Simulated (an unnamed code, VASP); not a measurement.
# Cross-check of SnTe2 between VASP and the unnamed code, part 2 of 2

Wanted: the spread between two codes on one cell, functional and k mesh. The cell is taken from a series of runs on this material, whose earlier steps may have relaxed, scaled, displaced or heated it; both programs get it as it stands.

VASP 6.6.1 and the unnamed code.

So far: The starting structure; VASP: zone-centre phonons, PBE, pair 1.

## 3. The unnamed code: zone-centre phonons, PBE, pair 1

Level of this step: the unnamed code beside VASP: Kohn-Sham DFT, plane waves, PBE (unnamed code).

The unnamed code runs on its PAW soft_1 files.

The same cell, functional, mesh and smearing now go to the unnamed code, which takes its cutoff from its data sets.

Contents of input.yaml:

```yaml
crystal:
  lattice:
    - [3.7261387978, 0.0, 0.0]
    - [-1.8630693989, 3.2927865887, 0.0]
    - [0.0, 0.0, 32.41096548]
  atoms:
    - { symbol: Sn, position: [0.3360689703, 0.6721379405, 0.3085375537] }
    - { symbol: Te, position: [0.6652988482, 0.3305976964, 0.3752971765] }
    - { symbol: Te, position: [0.6652988482, 0.3305976964, 0.2417779308] }
  periodic: [true, true, false]
kpoints:
  mp_grid: { grid: [12, 12, 1] }
hamiltonian:
  xc: pbe
  pseudopotentials: { kind: paw, paw: { folder: soft_1 } }
scf:
  occupations: { method: methfessel_paxton, width: 0.2 }
output:
  eigenvalues: true
phonons:
  method: dfpt
```

On the command line:

```console
dft run input.yaml --threads 4 --pin off --max-ram 16384MiB --backend cpu --events-out ev --progress --plain --runs-dir out
```

Numbers of over 12 decimals in the logs are rounded to 6 here.

Output:

```text
Warning: crystal.symmetry: narrowed to the stabiliser of the run's FFT grids — unitary ops 4 → 2. A phonons.method: dfpt run fills in the rows of the dynamical matrix that it does not solve by its symmetry operations, which is exact only for operations that map its FFT grids onto themselves: filled in by any other, the frequencies could depend on the order in which like atoms are typed, or, by more than the grids' own error, on where the crystal sits among the grids' points. Excluded: 2 operations. The run can therefore solve more perturbations, solve them on more k-points, or both, and cost more. [rest of the remark cut]
Engine: dft, aarch64-unknown-linux-gnu
Pseudopotentials: kind: paw
Pseudopotential: Sn, paw, valence charge 14, recommended cutoff 420 eV (normal), soft_1/Sn.paw
Pseudopotential: Te, paw, valence charge 16, recommended cutoff 420 eV (normal), soft_1/Te.paw
Functional definition: PBE
  parameter kappa = 0.804
  parameter beta = 0.066725
  exchange = pbe_x(kappa = kappa, mu = beta*pi^2/3)
  correlation = pbe_c(beta = beta)
Crystal: 3 atoms, lattice volume = 397.662 Å³
Basis set: ecut = 420 eV, 7805 PW (Γ), exchange–correlation on 54×54×450 points (8 copies of the dense FFT grid, shifted against one another)
Bands: 28, of which v1, the nominal top of the filled ones, is band 23 counted from 1 (22 counted from 0)
Symmetry: 4 space group operations
k-points: 43 of 144 (irreducible under 2 space group operations, time reversal used)
Non-local potential: Sn, projectors of the file, l = 0: 2, l = 1: 2, l = 2: 2, l = 3: 1
Non-local potential: Te, projectors of the file, l = 0: 2, l = 1: 2, l = 2: 2, l = 3: 1
PAW form: soft (Blöchl's): semilocal exchange-correlation on the pseudo side does not see the compensation charge
PAW one-centre angular grid: Sn, 590 points (default); XC on 64 Gauss nodes
PAW one-centre angular grid: Te, 590 points (default); XC on 64 Gauss nodes
Initial density: superposition of atomic densities (neutral atoms: chi_scale 0, normalization atom)
Initial wavefunctions: pseudopotential atomic-orbital guess
Functional: x = pbe(κ = 0.804, μ = 0.219515), c = pbe(β = 0.066725)
iter 1 solved again at ethr=4.42e-4 eV; its pass at ethr=3.10e-3 eV (dr2=2.04e-1 eV) is discarded
SCF iter   1: F=—  HF=-19984.114783 eV  |F-HF|=—  |Δ(HF+E_count)|=         —  Δρ=5.99e-3  dr2=2.12e-1  ethr=4.42e-4  ⟨swp⟩=2.0  Hψ=10178  notcnv=0
preconditioner: auto → LDOS  [metal: Δε(μ)=0.110 eV  Ē_g=8.105 eV  σ=0.200 eV  W_gap=0.44  n_scr=18 (ndim 8)  ℏωp=7.4 eV  f_vac=0.733  D(μ)=1.61/eV (n_scr^D=8)  β→1.0]
SCF iter   2: F=—  HF=-19984.071139 eV  |F-HF|=—  |Δ(HF+E_count)|=   4.36e-2  S|Δr|=    0.00e0  Δρ=2.39e-3  dr2=3.14e-2  ethr=4.42e-4  ⟨swp⟩=3.7  Hψ=2897  notcnv=0
SCF iter   3: F=—  HF=-19984.067988 eV  |F-HF|=—  |Δ(HF+E_count)|=   3.15e-3  S|Δr|=    0.00e0  Δρ=1.13e-3  dr2=1.29e-2  ethr=6.83e-5  ⟨swp⟩=2.7  Hψ=2570  notcnv=0  defer=4
SCF iter   4: F=—  HF=-19984.065180 eV  |F-HF|=—  |Δ(HF+E_count)|=   2.81e-3  S|Δr|=    0.00e0  Δρ=3.50e-4  dr2=5.62e-4  ethr=2.81e-5  ⟨swp⟩=3.9  Hψ=2562  notcnv=0  defer=4
SCF iter   5: F=—  HF=-19984.064974 eV  |F-HF|=—  |Δ(HF+E_count)|=   2.06e-4  S|Δr|=    0.00e0  Δρ=7.30e-5  dr2=6.26e-5  ethr=1.22e-6  ⟨swp⟩=3.2  Hψ=2718  notcnv=0  defer=4
SCF iter   6: F=—  HF=-19984.064975 eV  |F-HF|=—  |Δ(HF+E_count)|=   1.02e-6  S|Δr|=    0.00e0  Δρ=1.51e-5  dr2=1.31e-6  ethr=1.36e-7  ⟨swp⟩=3.3  Hψ=2123  notcnv=0  defer=4
SCF iter   7: F=—  HF=-19984.064966 eV  |F-HF|=—  |Δ(HF+E_count)|=   9.28e-6  S|Δr|=    0.00e0  Δρ=3.40e-6  dr2=4.39e-8  ethr=2.85e-9  ⟨swp⟩=3.7  Hψ=2858  notcnv=0  defer=4
SCF iter   8: F=—  HF=-19984.064966 eV  |F-HF|=—  |Δ(HF+E_count)|=   1.53e-8  S|Δr|=    0.00e0  Δρ=7.54e-7  dr2=2.17e-9  ethr=9.54e-11  ⟨swp⟩=3.2  Hψ=2499  notcnv=0  defer=4
SCF iter   9: F=—  HF=-19984.064966 eV  |F-HF|=—  |Δ(HF+E_count)|=  9.20e-10  S|Δr|=    0.00e0  Δρ=1.45e-7  dr2=5.38e-11  ethr=4.72e-12  ⟨swp⟩=3.2  Hψ=2273  notcnv=0  defer=4
SCF iter  10: F=—  HF=-19984.064966 eV  |F-HF|=—  |Δ(HF+E_count)|=   1.51e-9  S|Δr|=    0.00e0  Δρ=5.24e-8  dr2=1.05e-11  ethr=1.00e-12  ⟨swp⟩=16.5  Hψ=9529  notcnv=0
SCF iter  11: F=-19984.064966 eV  HF=-19984.064966 eV  |F-HF|=4.37e-11  |Δ(HF+E_count)|=  1.78e-10  S|Δr|=    0.00e0  Δρ=1.24e-8  dr2=5.75e-13  ethr=1.00e-12  ⟨swp⟩=7.9  Hψ=6201  notcnv=0
SCF 1 converged in 11 iterations: F = -19984.064966 eV  dr2 = 5.75e-13
  greatest PAW one-centre occupation: 0.998 electrons in one spin orbital (limit 2), on the Te atom at site 2 (counted from 0), in its partial waves of l = 2
DFPT response loops at Γ: preconditioner auto → none (partly filled bands, converged f_vac=0.737); β = 0.50; Broyden in place of MSR1
SCF converged after 11 iterations
Stability not checked: this state was not tested for a lower state beside it, because cold or Methfessel-Paxton smearing, or corrected tetrahedra, fill the levels in a way that the test cannot read (fill_not_monotonic; see scf.lower_state_search)
Free energy (F): -19984.064966 eV
Harris-Foulkes:  -19984.064966 eV  (|F-HF|=4.37e-11)
Internal energy: -19984.069401 eV  (E = F + TS)
E sigma→0 (E₀):  -19984.066075 eV
Entropy (-TS):   0.004435 eV (1.478 meV/atom)
Fermi energy:    -4.956027 eV
Step filling:    the computed levels leave a gap of 0.0939 eV = 0.5 smearing widths at the electron count; against every level under it full and every level over it empty, smearing changes F+E_penalty+E_count by +3.023 meV and its σ→0 estimate by +1.914 meV
--- Per-component energies (eV) ---
  E_band       = -1248.401434
  E_kinetic    = 509.539217
  E_local      = -96975.893451  (includes V_loc(G=0)·N_el)
  E_nonlocal   = 275.105382
  E_hartree    = 48167.741430
  E_xc         = -369.810242
  E_vxc        = -282.540892  (∫ρ·V_xc dr)
  E_paw        = -13708.775156  (= ΣΔE_a)
  E_vpaw       = -1110.095055  (= ΣTr[D̂ρ^β])
  E_aug_tail   = 0.000468  (compensation charges beyond the density's cutoff)
  E_ewald      = 42118.022950
  E_smearing   = 0.004435  (= −TS)
  E_closure    = -0.000000  (closes the sum)
  Σ components = -19984.064966   (vs F -19984.064966, Δ=0.00e0)
--- Band table (eV; the first three rows and the last of 43) ---
  k-point 0: bands = [... 19 lower, -4.4262, -4.2995, -4.0993, -3.8150, -3.6676, -1.0089 (-1.0092°), -0.7355 (-0.7355°), -0.5908, ... 1 higher]
  k-point 1: bands = [... 19 lower, -5.2733, -4.4227, -4.2777, -3.9719, -3.7709, -1.1977 (-1.1977°), -0.7791 (-0.7796°), -0.5028, ... 1 higher]
  k-point 2: bands = [... 19 lower, -6.5116, -5.6010, -4.6886, -4.0302, -3.9302, -2.0243, -0.4447 (-0.4453°), -0.4081, ... 1 higher]
  k-point 42: bands = [... 19 lower, -8.2143, -8.1293, -6.7018, -5.9185, -5.2239, -3.3605, -1.2206, -1.0409, ... 1 higher]
  ° read free of the cell's end (the report's vacuum.weakly_bound_levels)
--- Phonons (Γ-DFPT): 9 representative perturbations + reference, on 43 of 144 k-points (Σ response iterations 34) ---
  ASR residual: 3.290e-4 → 0.000e0 eV/Å²; symmetrization residual: 8.534e-5 eV/Å²
  The last average, over the group as it would stand without the narrowing to the FFT grids, took up to 1.764e-5 eV/Å² of the zone centre's force constants
  ASR residual per site (eV/Å²): 3.29e-4 6.21e-5 6.79e-5
  Γ frequencies (cm⁻¹): 0.00 0.00 0.00 54.13 55.40 85.63 86.34 105.77 110.72
  non-analytic LO–TO correction: not included (Born effective charges unavailable; polar crystals: no LO–TO splitting at Γ)
```

The job ended after 2.4 min (4 threads of Arm Neoverse V1, shared host; peak memory 1.9 GiB).

## 4. Differences

Known differences besides the potentials themselves: the unnamed code cuts the interaction across the vacuum, VASP repeats the sheet with a dipole correction (LDIPOL); the data sets hold 46 valence electrons in the unnamed code (on its PAW soft_1 files) and 26 in VASP; the cutoff is 420 eV in the unnamed code and 500 eV in VASP. Total energies have different zeros and are not compared.

Compared:

| quantity | unnamed code | VASP | difference |
| --- | --- | --- | --- |
| frequency 1 of the sorted lists (cm⁻¹) | 0.0 | -59.0 | +59.0 |

That frequency is where the two lists differ most. Here are all the zone-centre modes by rising frequency (cm⁻¹; imaginary ones negative). Three are rigid translations and should lie at zero:

| program | modes |
| --- | --- |
| unnamed code | 0.0, 0.0, 0.0, 54.1, 55.4, 85.6, 86.3, 105.8, 110.7 |
| VASP | -59.0, -0.5, -0.2, 54.2, 55.6, 85.2, 86.2, 101.1, 106.3 |

Not compared: the zone-centre modes one by one (VASP has an acoustic mode far from zero). Where the cell holds vacuum, a pressure given here is an average over it and none of the material.

## 5. The unnamed code: zone-centre phonons, PBE, pair 2

Second derivatives magnify differences that forces hide, and they need a tight electronic threshold.

The cell is taken from a series of runs on this material, whose earlier steps may have relaxed, scaled, displaced or heated it; both programs get it as it stands.

input.yaml, the sections that differ from step 3:

```yaml
crystal:
  lattice:
    - [3.8021824467, 0.0, 0.0]
    - [-1.9010912234, 3.2269308569, 0.0]
    - [0.0, 0.0, 32.41096548]
  atoms:
    - { symbol: Sn, position: [0.3306237503, 0.6612475006, 0.3085375537] }
    - { symbol: Te, position: [0.6680214581, 0.3360429163, 0.3752942509] }
    - { symbol: Te, position: [0.6680214581, 0.3360429163, 0.2417808565] }
  periodic: [true, true, false]
# kpoints, hamiltonian, scf, output, phonons: as in step 3
```

Output:

```text
[...]
Crystal: 3 atoms, lattice volume = 397.662 Å³
Basis set: ecut = 420 eV, 7817 PW (Γ), exchange–correlation on 54×54×450 points (8 copies of the dense FFT grid, shifted against one another)
Bands: 28, of which v1, the nominal top of the filled ones, is band 23 counted from 1 (22 counted from 0)
Symmetry: 4 space group operations
[...]
k-point 42: bands = [... 19 lower, -8.2121, -8.0662, -6.7223, -5.9596, -5.1979, -3.3331, -1.1949, -0.9997, ... 1 higher]
  ° read free of the cell's end (the report's vacuum.weakly_bound_levels)
[...]
ASR residual: 2.841e-4 → 0.000e0 eV/Å²; symmetrization residual: 7.627e-5 eV/Å²
[...]
ASR residual per site (eV/Å²): 2.84e-4 9.44e-5 8.94e-5
  Γ frequencies (cm⁻¹): 0.00 0.00 0.00 54.18 55.72 85.56 86.70 106.10 110.30
[...]
[key lines of the parts left out:]
SCF converged after 10 iterations
Free energy (F): -19984.065179 eV
Fermi energy:    -4.952535 eV
```

Wall time 2.4 min (4 threads of Arm Neoverse V1, shared host); peak memory 1.9 GiB.

## 6. VASP: zone-centre phonons, PBE, pair 2

The same cell, functional, mesh and smearing now go to VASP, with its own data sets.

Contents of INCAR:

```
SYSTEM = SnTe2
PREC = Accurate
ENCUT = 500
EDIFF = 1E-08
NELM = 120
ISMEAR = 1
SIGMA = 0.2
LREAL = .FALSE.
ALGO = Normal
GGA = PE
NBANDS = 19
LORBIT = 11
LWAVE = .FALSE.
LCHARG = .FALSE.
ISIF = 2
LDIPOL = .TRUE.
IDIPOL = 3
DIPOL = 0.5 0.5 0.309
LVHAR = .TRUE.
IBRION = 8
LASPH = .TRUE.
GGA_COMPAT = .FALSE.
NELMDL = -8
KPAR = 2
```

Contents of POSCAR:

```
SnTe2
1.0
    3.8021824467      0.0000000000      0.0000000000
   -1.9010912234      3.2269308569      0.0000000000
    0.0000000000      0.0000000000     32.4109654800
Sn Te
1 2
Direct
    0.3306237503      0.6612475006      0.3085375537
    0.6680214581      0.3360429163      0.3752942509
    0.6680214581      0.3360429163      0.2417808565
```

Contents of KPOINTS:

```
Automatic mesh
0
Gamma
12 12 1
0 0 0
```

Potentials, in the order of the species: Sn_d and Te (PBE family, release 64).

On the command line:

```console
mpirun -np 2 vasp_std
```

Output:

```text
[... set-up lines as in an earlier step ...]
 entering main loop
       N       E                     dE             d eps       ncg     rms          rms(c)
DAV:   1     0.156805858965E+03    0.15681E+03   -0.99184E+03  1962   0.972E+02
DAV:   2     0.489502745791E+01   -0.15191E+03   -0.14754E+03  2225   0.205E+02
DAV:   3    -0.932114884622E+01   -0.14216E+02   -0.14138E+02  2038   0.760E+01
DAV:   4    -0.983614174438E+01   -0.51499E+00   -0.51320E+00  2423   0.160E+01
[...]
DAV:  25    -0.979592467401E+01   -0.15779E-06    0.76753E-10  1667   0.122E-04    0.218E-04
DAV:  26    -0.979592493850E+01   -0.26448E-06   -0.67702E-10  1424   0.113E-04    0.905E-05
DAV:  27    -0.979592494847E+01   -0.99731E-08    0.12918E-09  1467   0.360E-05
   1 F= -.97959249E+01 E0= -.97975137E+01  d E =0.476618E-02
 Linear response reoptimize wavefunctions to high precision
DAV:   1    -0.979592498083E+01   -0.32355E-07    0.12084E-09  1347   0.448E-05
DAV:   2    -0.979592498079E+01    0.34561E-10    0.13165E-09  1402   0.149E-05
[...]
RMM:   9    -0.392637608439E-01   -0.10509E-06   -0.66478E-08  3596   0.150E-04    0.416E-05
RMM:  10    -0.392638351719E-01   -0.74328E-07    0.11919E-07  3470   0.537E-05    0.135E-05
RMM:  11    -0.392638262617E-01    0.89102E-08    0.52942E-08  3505   0.218E-05    0.389E-06
 first order change of Fermi-energy  -0.90339E-02
 force on displaced ion       2 direction 2 :   0.000  -1.243  -0.039
 Linear response progress:
  Degree of freedom:   6/  6
       N       E                     dE             d eps       ncg     rms          rms(c)
RMM:   1    -0.113725883197E+00   -0.11373E+00   -0.19624E-02  3977   0.148E+00
RMM:   2    -0.853083840763E-01    0.28417E-01   -0.14496E-02  3348   0.565E-01    0.363E-01
RMM:   3    -0.121019800535E+00   -0.35711E-01   -0.19254E-02  3233   0.517E-01    0.751E-01
RMM:   4    -0.731020716767E-01    0.47918E-01   -0.75925E-03  3150   0.325E-01    0.644E-02
[...]
RMM:  20    -0.733224293297E-01    0.22732E-06    0.56917E-09  3383   0.240E-05    0.898E-06
RMM:  21    -0.733222661109E-01    0.16322E-06   -0.44153E-09  3088   0.174E-05    0.103E-05
RMM:  22    -0.733222694866E-01   -0.33756E-08   -0.31512E-09  3084   0.754E-06    0.205E-06
 first order change of Fermi-energy   0.58546E+00
 force on displaced ion       2 direction 3 :   0.000  -0.038  -4.459
 Linear response finished
```

Hardware: 2 MPI ranks of Intel Xeon 6975P-C (Granite Rapids), shared host.

OUTCAR, selected parts (step 6):

```text
  Total        0.5578853      0.3384985      0.0090255     -0.0000000      0.0000000      0.0000000
  in kB        2.2477131      1.3638066      0.0363635     -0.0000000      0.0000000      0.0000000
  external PRESSURE =       1.2159611 kB  Pullay stress =       0.0000000 kB

 POSITION                                       TOTAL-FORCE (eV/Angst)
 -----------------------------------------------------------------------------------
     -0.00000      2.13380     10.00000        -0.000000      0.000172      0.000000
      1.90109      1.08439     12.16365         0.000000     -0.000086      0.005226
      1.90109      1.08439      7.83635         0.000000     -0.000086     -0.005226
 -----------------------------------------------------------------------------------
    total drift:                                0.000000     -0.000056      0.000098

[... 1 part as in an earlier step ...]

[... 1 further part left out ...]
```

## 7. Differences

What differs besides the data sets and the points named for the pairs above, as far as they apply: the data sets hold 46 valence electrons in the unnamed code (on its PAW soft_1 files) and 26 in VASP. Total energies have different zeros and are not compared.

The two programs side by side:

| quantity | unnamed code | VASP | difference |
| --- | --- | --- | --- |
| frequency 1 of the sorted lists (cm⁻¹) | 0.0 | -58.9 | +58.9 |

That frequency is where the two lists differ most. Here are all the zone-centre modes by rising frequency (cm⁻¹; imaginary ones negative). Three are rigid translations and should lie at zero:

| program | modes |
| --- | --- |
| unnamed code | 0.0, 0.0, 0.0, 54.2, 55.7, 85.6, 86.7, 106.1, 110.3 |
| VASP | -58.9, -0.5, -0.2, 54.3, 55.9, 85.5, 87.6, 101.0, 106.6 |

Not compared: the zone-centre modes one by one (VASP has an acoustic mode far from zero). Where the cell holds vacuum, a pressure given here is an average over it and none of the material.

## 8. Outcome

- difference in frequency 1 of the sorted lists (zone-centre phonons, PBE, pair 1): 59 cm⁻¹
- difference in frequency 1 of the sorted lists (zone-centre phonons, PBE, pair 2): 59 cm⁻¹

**Reading.** The difference in frequency 1 of the sorted lists is 59 cm⁻¹ (zone-centre phonons, PBE, pair 1). The data sets hold unlike numbers of valence electrons (46 in the unnamed code and 26 in VASP), so part of the differences may come from the potentials. What causes the difference of the zone-centre phonons, PBE, pair 1 pair stays open here. What causes the difference of the zone-centre phonons, PBE, pair 2 pair stays open here. Such differences can come from data sets, numerical settings and the points named under the comparisons, not from the functional's error against experiment.

## A fault in the set-up: the dipole correction in a response run

The input of VASP's phonon run in step 6 combines linear response (IBRION = 8) with the dipole correction (LDIPOL). VASP doesn't warn of that, but in this version the combination can spoil the modes that move atoms along the normal. The modes show it: a free slab can be moved in any direction at no cost, so three of them must be zero, yet only two lie within 10 cm⁻¹ of zero.

The rerun leaves the dipole correction out. Changes to INCAR:

```diff
-LDIPOL = .TRUE.
-IDIPOL = 3
-DIPOL = 0.5 0.5 0.309
-LVHAR = .TRUE.
-KPAR = 2
+KPAR = 8
```

KPAR shares the k points among the ranks. The runs side by side:

| run | LDIPOL |
| --- | --- |
| first run | on |
| rerun | off |
| finite displacements | on |

The modes in cm⁻¹, with imaginary ones negative and each column sorted, so that a row need not be the same vibration throughout:

| no. | first run | rerun | finite displacements | unnamed code, unchanged |
| --- | --- | --- | --- | --- |
| 1 | -58.9 | -0.5 | -0.3 | 0.0 |
| 2 | -0.5 | -0.3 | -0.2 | 0.0 |
| 3 | -0.2 | -0.2 | -0.1 | 0.0 |
| 4 | 54.3 | 54.3 | 54.3 | 54.2 |
| 5 | 55.9 | 55.9 | 55.8 | 55.7 |
| 6 | 85.5 | 85.5 | 85.7 | 85.6 |
| 7 | 87.6 | 87.6 | 87.4 | 86.7 |
| 8 | 101.0 | 106.6 | 106.5 | 106.1 |
| 9 | 106.6 | 111.3 | 111.2 | 110.3 |

Finite displacements (IBRION = 6) are an independent check, and do work with the dipole correction. Row by row, the rerun and that check differ by at most 0.3 cm⁻¹. The first run was on 2 MPI ranks of Intel Xeon 6975P-C (Granite Rapids), shared host. The new runs used another build of VASP 6.6.1, on 8 MPI ranks of AMD EPYC (Zen 4) in a virtual machine, shared host.

Other runs of this study shared this setting, and were rerun too (modes are numbered from the lowest):

| run | quantity | first | rerun |
| --- | --- | --- | --- |
| PBE phonon run, first cell vector 3.726 Å | mode 1 (cm⁻¹) | -59.0 | -0.5 |
|  | mode 8 (cm⁻¹) | 101.1 | 106.3 |

Row by row, the first run and the rerun differ most at no. 1 (-58.9 against -0.5 cm⁻¹) and no. 8 (101.0 against 106.6 cm⁻¹). Row by row, the rerun and the unnamed code differ by at most 1.0 cm⁻¹. The new values replace the first ones. The other numbers above are still those of the first settings.

[Lines on the potential files, build, host, timing and source positions are cut from VASP's logs without a mark.]

[Logs are printed without paths, hosts, clocks, repeated set-up lines and the standing remarks that a program may print on its own settings, such as how far it seeks lower states.]

[Hosts, paths, dates, database ids (printed as entryN), source tags and the programs' standing remarks are cut or masked in the printed files.]

[VASP runs that did not converge can be left out without a line of their own.]
